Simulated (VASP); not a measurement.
# SiGe3 (P6/mmm) in VASP: notebook

The runs below take SiGe3 through single point, relaxation of cell and atoms, with PBE.

Program: VASP 6.6.1. These are calculated values, not measurements. Logs are shortened: lines on timing, memory, paths and dates and some standing lists are left out, and cuts for length are marked.

### Step 1. The cell of the first run

Symmetry: P6/mmm, No. 191, hexagonal system. Conventional cell: a = 2.829 Å, b = 2.829 Å, c = 10.556 Å, α = 90.00°, β = 90.00°, γ = 120.00°. Si (site symmetry 6/mmm) has 2 Ge at 2.57 Å and 6 Si at 2.83 Å within 3.4 Å. Ge (site symmetry 6mm) has 1 Si at 2.57 Å and 7 Ge at 2.71 to 2.83 Å within 3.4 Å. Ge (site symmetry 6/mmm) has 8 Ge at 2.71 to 2.83 Å within 3.6 Å.

### Step 2. Single point, PBE

Contents of INCAR:

```
SYSTEM = SiGe3
ALGO = Normal ; EDIFF = 1E-6
ENCUT = 520 ; GGA = PE
ISIF = 2 ; ISMEAR = 0
LASPH = .True. ; LCHARG = .False.
LREAL = .False. ; LWAVE = .False.
NBANDS = 31 ; NELM = 60
PREC = Accurate ; SIGMA = 0.1
```

Contents of KPOINTS:

```
k-points
0
Gamma
  18 18 6
  0 0 0
```

Contents of POSCAR:

```
SiGe3
1.0
    2.8285435684      0.0000000000      0.0000000000
   -1.4142717842      2.4495905859      0.0000000000
    0.0000000000      0.0000000000     10.5559559025
Si Ge
1 3
Direct
    0.0000000000      0.0000000000      0.5000000000
    0.0000000000      0.0000000000      0.7435317857
    0.0000000000      0.0000000000      0.0000000000
    0.0000000000      0.0000000000      0.2564682143
```

Potentials or basis: VASP PAW PBE potentials, release 64 (Si, Ge_d).

Run with:

```
$ cat potpaw_PBE.64/Si/POTCAR potpaw_PBE.64/Ge_d/POTCAR > POTCAR
$ mpirun -np 1 vasp_std > vasp.out
```

OUTCAR:

```text
SYSTEM = SiGe3
   EDIFF = 1E-6
   ENCUT = 520
   GGA = PE
   ISIF = 2
   ISMEAR = 0
   LASPH = .True.
   LREAL = .False.
   NELM = 60
   PREC = Accurate

 ion  position               nearest neighbor table
   1  0.000  0.000  0.500-   2 2.57   4 2.57
   2  0.000  0.000  0.744-   1 2.57   3 2.71
   3  0.000  0.000  0.000-   2 2.71   4 2.71
   4  0.000  0.000  0.256-   1 2.57   3 2.71

  LATTYP: Found a hexagonal cell.
 ALAT       =     2.8285435684
 C/A-ratio  =     3.7319403598

  Lattice vectors:

 A1 = (   2.8285435684,   0.0000000000,   0.0000000000)
 A2 = (  -1.4142717842,   2.4495905859,   0.0000000000)
 A3 = (   0.0000000000,   0.0000000000,  10.5559559025)

Analysis of symmetry for initial positions (statically):
=====================================================================
 Subroutine PRICEL returns:
 Original cell was already a primitive cell.

 Routine SETGRP: Setting up the symmetry group for a
 hexagonal supercell.

 Subroutine GETGRP returns: Found 24 space group operations
 (whereof 24 operations were pure point group operations)
 out of a pool of 24 trial point group operations.

The static configuration has the point symmetry D_6h.

Analysis of symmetry for dynamics (positions and initial velocities):
=====================================================================
 Subroutine PRICEL returns:
 Original cell was already a primitive cell.

 Routine SETGRP: Setting up the symmetry group for a
 hexagonal supercell.

 Subroutine GETGRP returns: Found 24 space group operations
 (whereof 24 operations were pure point group operations)
 out of a pool of 24 trial point group operations.

The dynamic configuration has the point symmetry D_6h.

 Subroutine INISYM returns: Found 24 space group operations
 (whereof 24 operations are pure point group operations),
 and found     1 'primitive' translations

----------------------------------------------------------------------------------------

                                     Primitive cell

  volume of cell :      73.1398

  direct lattice vectors                    reciprocal lattice vectors
     2.828543568  0.000000000  0.000000000     0.353538836  0.204115742  0.000000000
    -1.414271784  2.449590586  0.000000000     0.000000000  0.408231484  0.000000000
     0.000000000  0.000000000 10.555955902     0.000000000  0.000000000  0.094733249

  length of vectors
     2.828543568  2.828543568 10.555955902     0.408231484  0.408231484  0.094733249

  position of ions in fractional coordinates (direct lattice)
     0.000000000  0.000000000  0.500000000
     0.000000000  0.000000000  0.743531786
     0.000000000  0.000000000  0.000000000
     0.000000000  0.000000000  0.256468214

  ion indices of the primitive-cell ions
   primitive index   ion index
                 1           1
                 2           2
                 3           3
                 4           4

----------------------------------------------------------------------------------------

 KPOINTS: k-points

Automatic generation of k-mesh.
 Grid dimensions read from file:
 generate k-points for:   18   18    6

 Generating k-lattice:

  Cartesian coordinates                     Fractional coordinates (reciprocal lattice)
     0.019641046  0.011339763  0.000000000     0.055555556 -0.000000000  0.000000000
     0.000000000  0.022679527  0.000000000     0.000000000  0.055555556  0.000000000
     0.000000000  0.000000000  0.015788875     0.000000000  0.000000000  0.166666667

  Length of vectors
     0.022679527  0.022679527  0.015788875

  Shift w.r.t. Gamma in fractional coordinates (k-lattice)
     0.000000000  0.000000000  0.000000000

 Subroutine IBZKPT returns following result:
 ===========================================

 Found    148 irreducible k-points:

 Following reciprocal coordinates:
            Coordinates               Weight
  0.000000  0.000000  0.000000      1.000000
  0.055556 -0.000000  0.000000      6.000000
  0.111111 -0.000000  0.000000      6.000000
  0.166667 -0.000000  0.000000      6.000000
  0.222222 -0.000000  0.000000      6.000000
  0.277778  0.000000  0.000000      6.000000
[... 16 lines left out ...]
  0.333333  0.111111  0.000000     12.000000
  0.388889  0.111111  0.000000     12.000000
 [... further k-points ...]
   k-points           NKPTS =    148   k-points in BZ     NKDIM =    148   number of bands    NBANDS=     31
   number of dos      NEDOS =    301   number of ions     NIONS =      4
   total plane-waves  NPLWV =  46080
   dimension x,y,z NGX =    24 NGY =   24 NGZ =   80
   dimension x,y,z NGXF=    48 NGYF=   48 NGZF=  160
   ions per type =               1   3
   NGX,Y,Z   is equivalent  to a cutoff of  14.11, 14.11, 12.60 a.u.
   NGXF,Y,Z  is equivalent  to a cutoff of  28.21, 28.21, 25.20 a.u.
 SYSTEM =  SiGe3
   PREC   = accura    normal or accurate (medium, high low for compatibility)
   ISTART =      0    job   : 0-new  1-cont  2-samecut
   ICHARG =      2    charge: 1-file 2-atom 10-const
   ISPIN  =      1    spin polarized calculation?
   LNONCOLLINEAR =      F non collinear calculations
   LSORBIT =      F    spin-orbit coupling
   LASPH  =      T    aspherical Exc in radial PAW
   ENCUT  =  520.0 eV  38.22 Ry    6.18 a.u.   5.26  5.26 19.63*2*pi/ulx,y,z
   NELM   =     60;   NELMIN=  2; NELMDL= -5     # of ELM steps
   EDIFF  = 0.1E-05   stopping-criterion for ELM
   LREAL  =      F    real-space projection
[... 7 lines left out ...]
   TEBEG  =    0.0;   TEEND  =   0.0 temperature during run
   PSTRESS=    0.0 pullay stress
   NELECT =      46.0000    total number of electrons
   NUPDOWN=      -1.0000    fix difference up-down
   EMIN   =  10.00;   EMAX   =-10.00  energy-range for DOS
   EFERMI =   0.00;   METHOD = LEGACY
   ISMEAR =     0;   SIGMA  =   0.10  broadening in eV -4-tet -1-fermi 0-gaus
   EFERMI_NEDOS =   21; number of points for ismear=-14 and -15
   IALGO  =     38    algorithm
   IMIX   =      4    mixing-type and parameters
     AMIX     =   0.40;   BMIX     =  1.00
     AMIX_MAG =   1.60;   BMIX_MAG =  1.00
  volume/ion in A,a.u.               =      18.28       123.39
  Fermi-wavevector in a.u.,A,eV,Ry     =   1.402629  2.650584 26.767666  1.967368
  Thomas-Fermi vector in A             =   2.525372
   LORBIT       =      0    0 simple, 1 ext, 2 COOP (PROOUT), +10 PAW based schemes
   GGA     = PE    functional components
   LHFCALC =     F    Hartree Fock is set to
   AEXX    =    0.0000 exact exchange contribution
   IVDW    =     0    specifies the selected vdW correction
   LEPSILON=     F    determine dielectric tensor
   LRPA    =     F    only Hartree local field effects (RPA)
 non-spin polarized calculation
 Gauss-broadening in eV      SIGMA  =   0.10
  energy-cutoff  :      520.00
  volume of cell :       73.14
 maximum number of plane-waves:      2000
 NGX is ok and might be reduce to    24
   NGX = 11   NGY = 11   NGZ = 39

 number of electron      46.0000007 magnetization

 Free energy of the ion-electron system (eV)
  ---------------------------------------------------
  ext. energy  EPLUGINS =         0.00000000
  ---------------------------------------------------
  free energy    TOTEN  =       -17.78684221 eV

  energy without entropy =      -17.77719530  energy(sigma->0) =      -17.78201876

 E-fermi :   7.0038     XC(G=0): -11.0902

 val. band max:        6.9870003404   @ k =   0.3889  -0.0000   0.1667
 cond. band min:       7.0285665082   @ k =   0.3333   0.2778   0.3333
 fundamental gap:      0.0415661678
 Fermi energy:         7.0037873504

 k-point     1 :       0.0000    0.0000    0.0000
  band No.  band energies     occupation
      1     -17.7446      2.00000
      2     -17.6894      2.00000
      3     -17.6894      2.00000
      4     -17.6789      2.00000
      5     -17.6789      2.00000
      6     -17.6778      2.00000
[... 23 lines left out ...]
     30      16.6885      0.00000
     31      18.4823      0.00000

 k-point     2 :       0.0556   -0.0000    0.0000
  band No.  band energies     occupation
      1     -17.7422      2.00000
      2     -17.6902      2.00000
      3     -17.6853      2.00000
      4     -17.6799      2.00000
      5     -17.6787      2.00000
      6     -17.6748      2.00000
[... 23 lines left out ...]
     30      16.7732      0.00000
     31      17.8354      0.00000

 k-point     3 :       0.1111   -0.0000    0.0000
  band No.  band energies     occupation
      1     -17.7362      2.00000
      2     -17.6919      2.00000
      3     -17.6836      2.00000
      4     -17.6815      2.00000
      5     -17.6733      2.00000
      6     -17.6629      2.00000
[... 23 lines left out ...]
     30      16.2963      0.00000
     31      16.8952      0.00000

 k-point     4 :       0.1667   -0.0000    0.0000
  band No.  band energies     occupation
      1     -17.7304      2.00000
      2     -17.6923      2.00000
      3     -17.6903      2.00000
      4     -17.6855      2.00000
      5     -17.6549      2.00000
      6     -17.6446      2.00000
[... 23 lines left out ...]
     30      15.0120      0.00000
     31      16.4517      0.00000

 k-point     5 :       0.2222   -0.0000    0.0000
  band No.  band energies     occupation
      1     -17.7303      2.00000
      2     -17.6990      2.00000
      3     -17.6965      2.00000
      4     -17.6811      2.00000
      5     -17.6323      2.00000
      6     -17.6294      2.00000
[... 23 lines left out ...]
     30      15.0942      0.00000
     31      15.8489      0.00000
[... 542 lines left out ...]
     30      13.4691      0.00000
     31      14.5646      0.00000

 k-point    22 :       0.2778    0.1111    0.0000
  band No.  band energies     occupation
      1     -17.7261      2.00000
      2     -17.7023      2.00000
      3     -17.6989      2.00000
      4     -17.6625      2.00000
      5     -17.6572      2.00000
      6     -17.6130      2.00000
[... 23 lines left out ...]
     30      12.9171      0.00000
     31      13.0291      0.00000

 k-point    23 :       0.3333    0.1111    0.0000
  band No.  band energies     occupation
      1     -17.7318      2.00000
      2     -17.7082      2.00000
      3     -17.7041      2.00000
      4     -17.6667      2.00000
      5     -17.6472      2.00000
      6     -17.6167      2.00000
[... 23 lines left out ...]
     30      11.6771      0.00000
     31      12.5298      0.00000

 k-point    24 :       0.3889    0.1111    0.0000
  band No.  band energies     occupation
      1     -17.7356      2.00000
      2     -17.7122      2.00000
      3     -17.7077      2.00000
      4     -17.6729      2.00000
      5     -17.6366      2.00000
      6     -17.6222      2.00000
[... 23 lines left out ...]
     30      11.1306      0.00000
     31      12.3052      0.00000

 [... further k-points ...]

------------------------ aborting loop because EDIFF is reached ----------------------------------------

  FORCE on cell =-STRESS in cart. coord.  units (eV):
  Direction    XX          YY          ZZ          XY          YZ          ZX
  --------------------------------------------------------------------------------------
  -------------------------------------------------------------------------------------
  Total       -0.0156502     -0.0156502     -0.0278400      0.0000000     -0.0000000     -0.0000000
  in kB       -0.3428276     -0.3428276     -0.6098539      0.0000000     -0.0000000     -0.0000000
  external PRESSURE =      -0.4318363 kB  Pullay stress =       0.0000000 kB

 VOLUME and BASIS-vectors are now :
 -----------------------------------------------------------------------------
  energy-cutoff  :      520.00
  volume of cell :       73.14
      direct lattice vectors                 reciprocal lattice vectors
     2.828543568  0.000000000  0.000000000     0.353538836  0.204115742  0.000000000
    -1.414271784  2.449590586  0.000000000     0.000000000  0.408231484  0.000000000
     0.000000000  0.000000000 10.555955902     0.000000000  0.000000000  0.094733249

 POSITION                                       TOTAL-FORCE (eV/Angst)
 -----------------------------------------------------------------------------------
      0.00000      0.00000      5.27798         0.000000     -0.000000      0.000000
      0.00000      0.00000      7.84869         0.000000      0.000000      0.001862
      0.00000      0.00000      0.00000         0.000000     -0.000000      0.000000
      0.00000      0.00000      2.70727        -0.000000     -0.000000     -0.001862
 -----------------------------------------------------------------------------------
    total drift:                                0.000000      0.000000     -0.000000

  FREE ENERGIE OF THE ION-ELECTRON SYSTEM (eV)
  ---------------------------------------------------
  free  energy   TOTEN  =       -17.7868422123 eV

  energy  without entropy=      -17.7771953025  energy(sigma->0) =      -17.78201876
```

Run time: 3.6 min. Hardware: 1 thread of Intel Xeon Platinum 8259CL at 2.50GHz (Skylake/Cascade Lake), shared host; peak memory 0.39 GiB.

Results:

- Free energy: -17.7868 eV
- Pressure: 0.0 GPa
- Band gap on the k mesh: zero (bands 23 and 24 overlap by 9.44 eV)

Levels at points of the mesh, in eV from the Fermi level:
| k point | band 19 | band 20 | band 21 | band 22 | band 23 | band 24 | band 25 | band 26 | band 27 | band 28 |
| --- | --- | --- | --- | --- | --- | --- | --- | --- | --- | --- |
| (0.00, 0.00, 0.00) | -9.02 | -6.05 | -0.71 | -0.64 | 6.98 | 8.28 | 8.28 | 9.39 | 9.54 | 9.54 |
| (0.50, 0.00, 0.00) | -5.73 | -4.58 | -4.50 | -3.39 | -2.45 | -1.94 | 3.04 | 3.73 | 3.80 | 4.14 |
| (0.00, 0.00, 0.50) | -9.96 | -4.23 | -4.03 | 3.11 | 3.76 | 8.38 | 8.38 | 8.97 | 8.97 | 10.76 |
| (0.50, 0.00, 0.50) | -5.47 | -5.36 | -4.72 | -3.42 | -3.11 | 0.15 | 0.56 | 4.15 | 4.30 | 4.65 |

### Step 3. Relaxation of cell and atoms, PBE

This run uses another cell than the first one, of 18.71 Å³/atom.

Contents of INCAR:

```
  PREC = Accurate
  ENCUT = 600
  EDIFF = 1E-6
  ISMEAR = 0
  SIGMA = 0.1
  LREAL = F
  LASPH = T
  NELM = 100
  ALGO = Normal
  ISIF = 3
  LWAVE = F
  LCHARG = F
  GGA = PE
  IBRION = 2
  NSW = 100
  EDIFFG = -0.01
```

Contents of KPOINTS:

```
regular mesh
0
Gamma
  18 18 4
```

Contents of POSCAR:

```
SiGe3
1.0
    2.7868706913      0.0000000000      0.0000000000
   -1.3934353457      2.4135008158      0.0000000000
    0.0000000000      0.0000000000     11.1291573283
Si Ge
1 3
Direct
    0.0000000000      0.0000000000      0.5000000000
    0.0000000000      0.0000000000      0.7392527212
    0.0000000000      0.0000000000      0.0000000000
    0.0000000000      0.0000000000      0.2607472788
```

Potentials or basis: VASP PAW PBE potentials, release 64 (Si, Ge_d).

Run with:

```
$ cat potpaw_PBE.64/Si/POTCAR potpaw_PBE.64/Ge_d/POTCAR > POTCAR
$ mpirun -np 1 vasp_std > vasp.out
```

Run time: 23 min. Hardware: 1 thread of Intel Xeon Platinum 8259CL at 2.50GHz (Skylake/Cascade Lake), shared host; peak memory 0.39 GiB.

Results (log left out):

```yaml
Free_energy: -17.7806 eV
Relaxed_volume: 18.27 Å³/atom
Relaxed_cell: a = 2.830 Å, b = 2.830 Å, c = 10.542 Å, α = 90.00°, β = 90.00°, γ = 120.00°
Space_group_after_relaxing_to_0.1_Å: P6/mmm (No. 191)
Energy_gained_by_relaxing: 28.5 meV/atom
Ionic_steps: 15
Pressure_after_relaxing: 0.0 GPa
```

Step by step:
```csv
step,energy change (eV),largest force (eV/Å),pressure (GPa),volume (Å³)
1,0.0000,0.0149,-0.79,74.86
2,-0.1000,0.2146,-0.28,73.79
3,-0.1026,0.2505,-0.08,73.56
4,-0.1026,0.2456,-0.06,73.59
5,-0.1079,0.1812,-0.11,73.48
6,-0.1136,0.0457,-0.29,73.27
7,-0.1139,0.0024,-0.17,73.20
8,-0.1139,0.0057,-0.24,73.21
9,-0.1137,0.0056,0.16,72.74
10,-0.1141,0.0032,0.14,73.05
11,-0.1140,0.0033,-0.09,73.07
12,-0.1141,0.0012,0.13,73.05
13,-0.1141,0.0033,-0.05,73.06
14,-0.1141,0.0009,-0.01,73.06
15,-0.1141,0.0011,0.05,73.09
```

Final structure:
```cif
data_structure
_symmetry_space_group_name_H-M 'P 1'
_symmetry_Int_Tables_number 1
_cell_length_a 2.8296
_cell_length_b 2.8296
_cell_length_c 10.5416
_cell_angle_alpha 90.000
_cell_angle_beta 90.000
_cell_angle_gamma 120.000
_cell_volume 73.09
loop_
_atom_site_label
_atom_site_type_symbol
_atom_site_fract_x
_atom_site_fract_y
_atom_site_fract_z
_atom_site_occupancy
Si1 Si 0.00000 0.00000 0.50000 1
Ge1 Ge 0.00000 0.00000 0.74355 1
Ge2 Ge 0.00000 0.00000 0.00000 1
Ge3 Ge 0.00000 0.00000 0.25645 1
```

Levels at points of the mesh, in eV from the Fermi level:
```csv
k point,band 21,band 22,band 23,band 24,band 25,band 26
"(0.00, 0.00, 0.00)",-0.70,-0.63,7.02,8.24,8.24,9.40
"(0.50, 0.00, 0.00)",-4.51,-3.39,-2.45,-1.97,3.02,3.72
"(0.00, 0.00, 0.50)",-4.04,3.13,3.79,8.35,8.35,8.94
"(0.50, 0.00, 0.50)",-4.74,-3.42,-3.12,0.14,0.56,4.14
```

Caveat: the highest band isn't always empty, so the run may have too few bands.

The «fundamental gap» in VASP's log is the distance between the sampled levels on either side of the Fermi energy, which even a metal has on a finite mesh.

A second look at the settings:

There is a warning in the output of one of the VASP runs behind these results (SiGe3, PBE, 18×18×4 mesh):

```
Your highest band is occupied at some k-points! Unless you are
performing a calculation for an insulator or semiconductor, without
unoccupied bands, you have included TOO FEW BANDS!! Please increase
the parameter NBANDS in file INCAR to ensure that the highest band
is unoccupied at all k-points. It is always recommended to include
a few unoccupied bands to accelerate the convergence of
molecular-dynamics runs (even for insulators or semiconductors),
since the presence of unoccupied bands improves wavefunction
prediction and helps to suppress 'band-crossings'.
```

With 27 bands the highest one wasn't always empty. A run without an empty band can't tell whether further states should be occupied, and if they should, its results are off.

So the calculation was run again with this line in the INCAR, all else as before:

```
NBANDS = 38
```

The warning no longer appears.

|  | first run | second run |
| --- | --- | --- |
| energy per atom, σ → 0 (eV) | -4.4440 | -4.4444 |
| relaxed volume per atom (Å³) | 18.27 | 18.29 |
| relaxed length of the first cell vector (Å) | 2.830 | 2.830 |
| relaxed length of the third cell vector (Å) | 10.542 | 10.550 |

Here the values hardly move, which could only be known by checking.

Both runs used VASP 6.6.1, the later one in a build with local bug fixes. The second took 18 min on one core of an Intel Xeon 6975P-C, on a shared host.
